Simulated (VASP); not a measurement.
Runs of VASP 6.6.1 on SbS3. The structure is that of space group Im-3m (No. 229), or close to it. The cells are those of the table. 

| task | cell | k mesh | cutoff (eV) | gap on the mesh (eV) | pressure (GPa) | relaxed volume (Å³/atom) |
| --- | --- | --- | --- | --- | --- | --- |
| relaxation of cell and atoms | relaxed from a = 4.798 Å, angles 109.5°, 4 atoms | 12 × 12 × 12 | 600 | - | 0.0 | 20.83 |
| relaxation of cell and atoms | relaxed from a = 5.110 Å, angles 109.5°, 4 atoms | 4 × 4 × 4 | 600 | - | 0.0 | 21.13 |
| single point | a = 4.798 Å, angles 109.5°, 4 atoms | 4 × 4 × 4 | 520 | none | -0.2 | - |
| single point | a = 4.770 Å, angles 109.5°, 4 atoms | 12 × 12 × 12 | 520 | none | -0.2 | - |
| single point | a = 5.110 Å, angles 109.5°, 4 atoms | 4 × 4 × 4 | 520 | none | (a) | - |

Alike in all rows: level PBE; potentials or basis VASP PAW PBE potentials, release 64 (Sb, S); no spin polarisation; smearing gaussian 0.1 eV.

Task: Estimate the missing entries.

Result: (a) -8.8.

Caveats: some runs use coarse meshes; spin-orbit coupling is left out, which moves the levels of the heavy elements; the bands computed are all filled at some k points, so no gap is given (some runs); the volume moved by over 15 % at a fixed basis, so the end points are rough (some runs).

A k mesh can miss the band edges, and the runs leave out spin-orbit coupling on Sb.

A gap of «none» marks levels without a gap at the run's occupations.

Wall-clock times with 4 atoms in the input: PBE single point (3 runs), 24 s to 1.8 min each; PBE cell relaxation (2 runs), 60 s to 4 min each. They ran on one MPI rank of AMD EPYC 7R13 (Zen 3). Launch command: `mpirun -np 1 vasp_std > vasp.out`. The times give a sense of scale, and aren't a controlled comparison. The hosts were shared with other jobs.

Refining the calculation:

The output of one of the VASP runs behind these results (SbS3, PBE, 4×4×4 mesh) holds a warning:

```
Your highest band is occupied at some k-points! Unless you are
performing a calculation for an insulator or semiconductor, without
unoccupied bands, you have included TOO FEW BANDS!! Please increase
the parameter NBANDS in file INCAR to ensure that the highest band
is unoccupied at all k-points. It is always recommended to include
a few unoccupied bands to accelerate the convergence of
molecular-dynamics runs (even for insulators or semiconductors),
since the presence of unoccupied bands improves wavefunction
prediction and helps to suppress 'band-crossings'.
```

With 15 bands the highest one wasn't always empty. A run without an empty band can't tell whether further states should be occupied, and if they should, its results are off.

The run was repeated with this line in the INCAR, and nothing else changed:

```
NBANDS = 21
```

The warning no longer appears.

|  | first run | second run |
| --- | --- | --- |
| relaxed volume per atom (Å³) | 21.13 | 21.17 |

Here the values hardly move, which could only be known by checking.

Both runs used VASP 6.6.1, the later one in a build with local bug fixes. The second took 32 s on one core of an Intel Xeon 6975P-C, on a shared host.
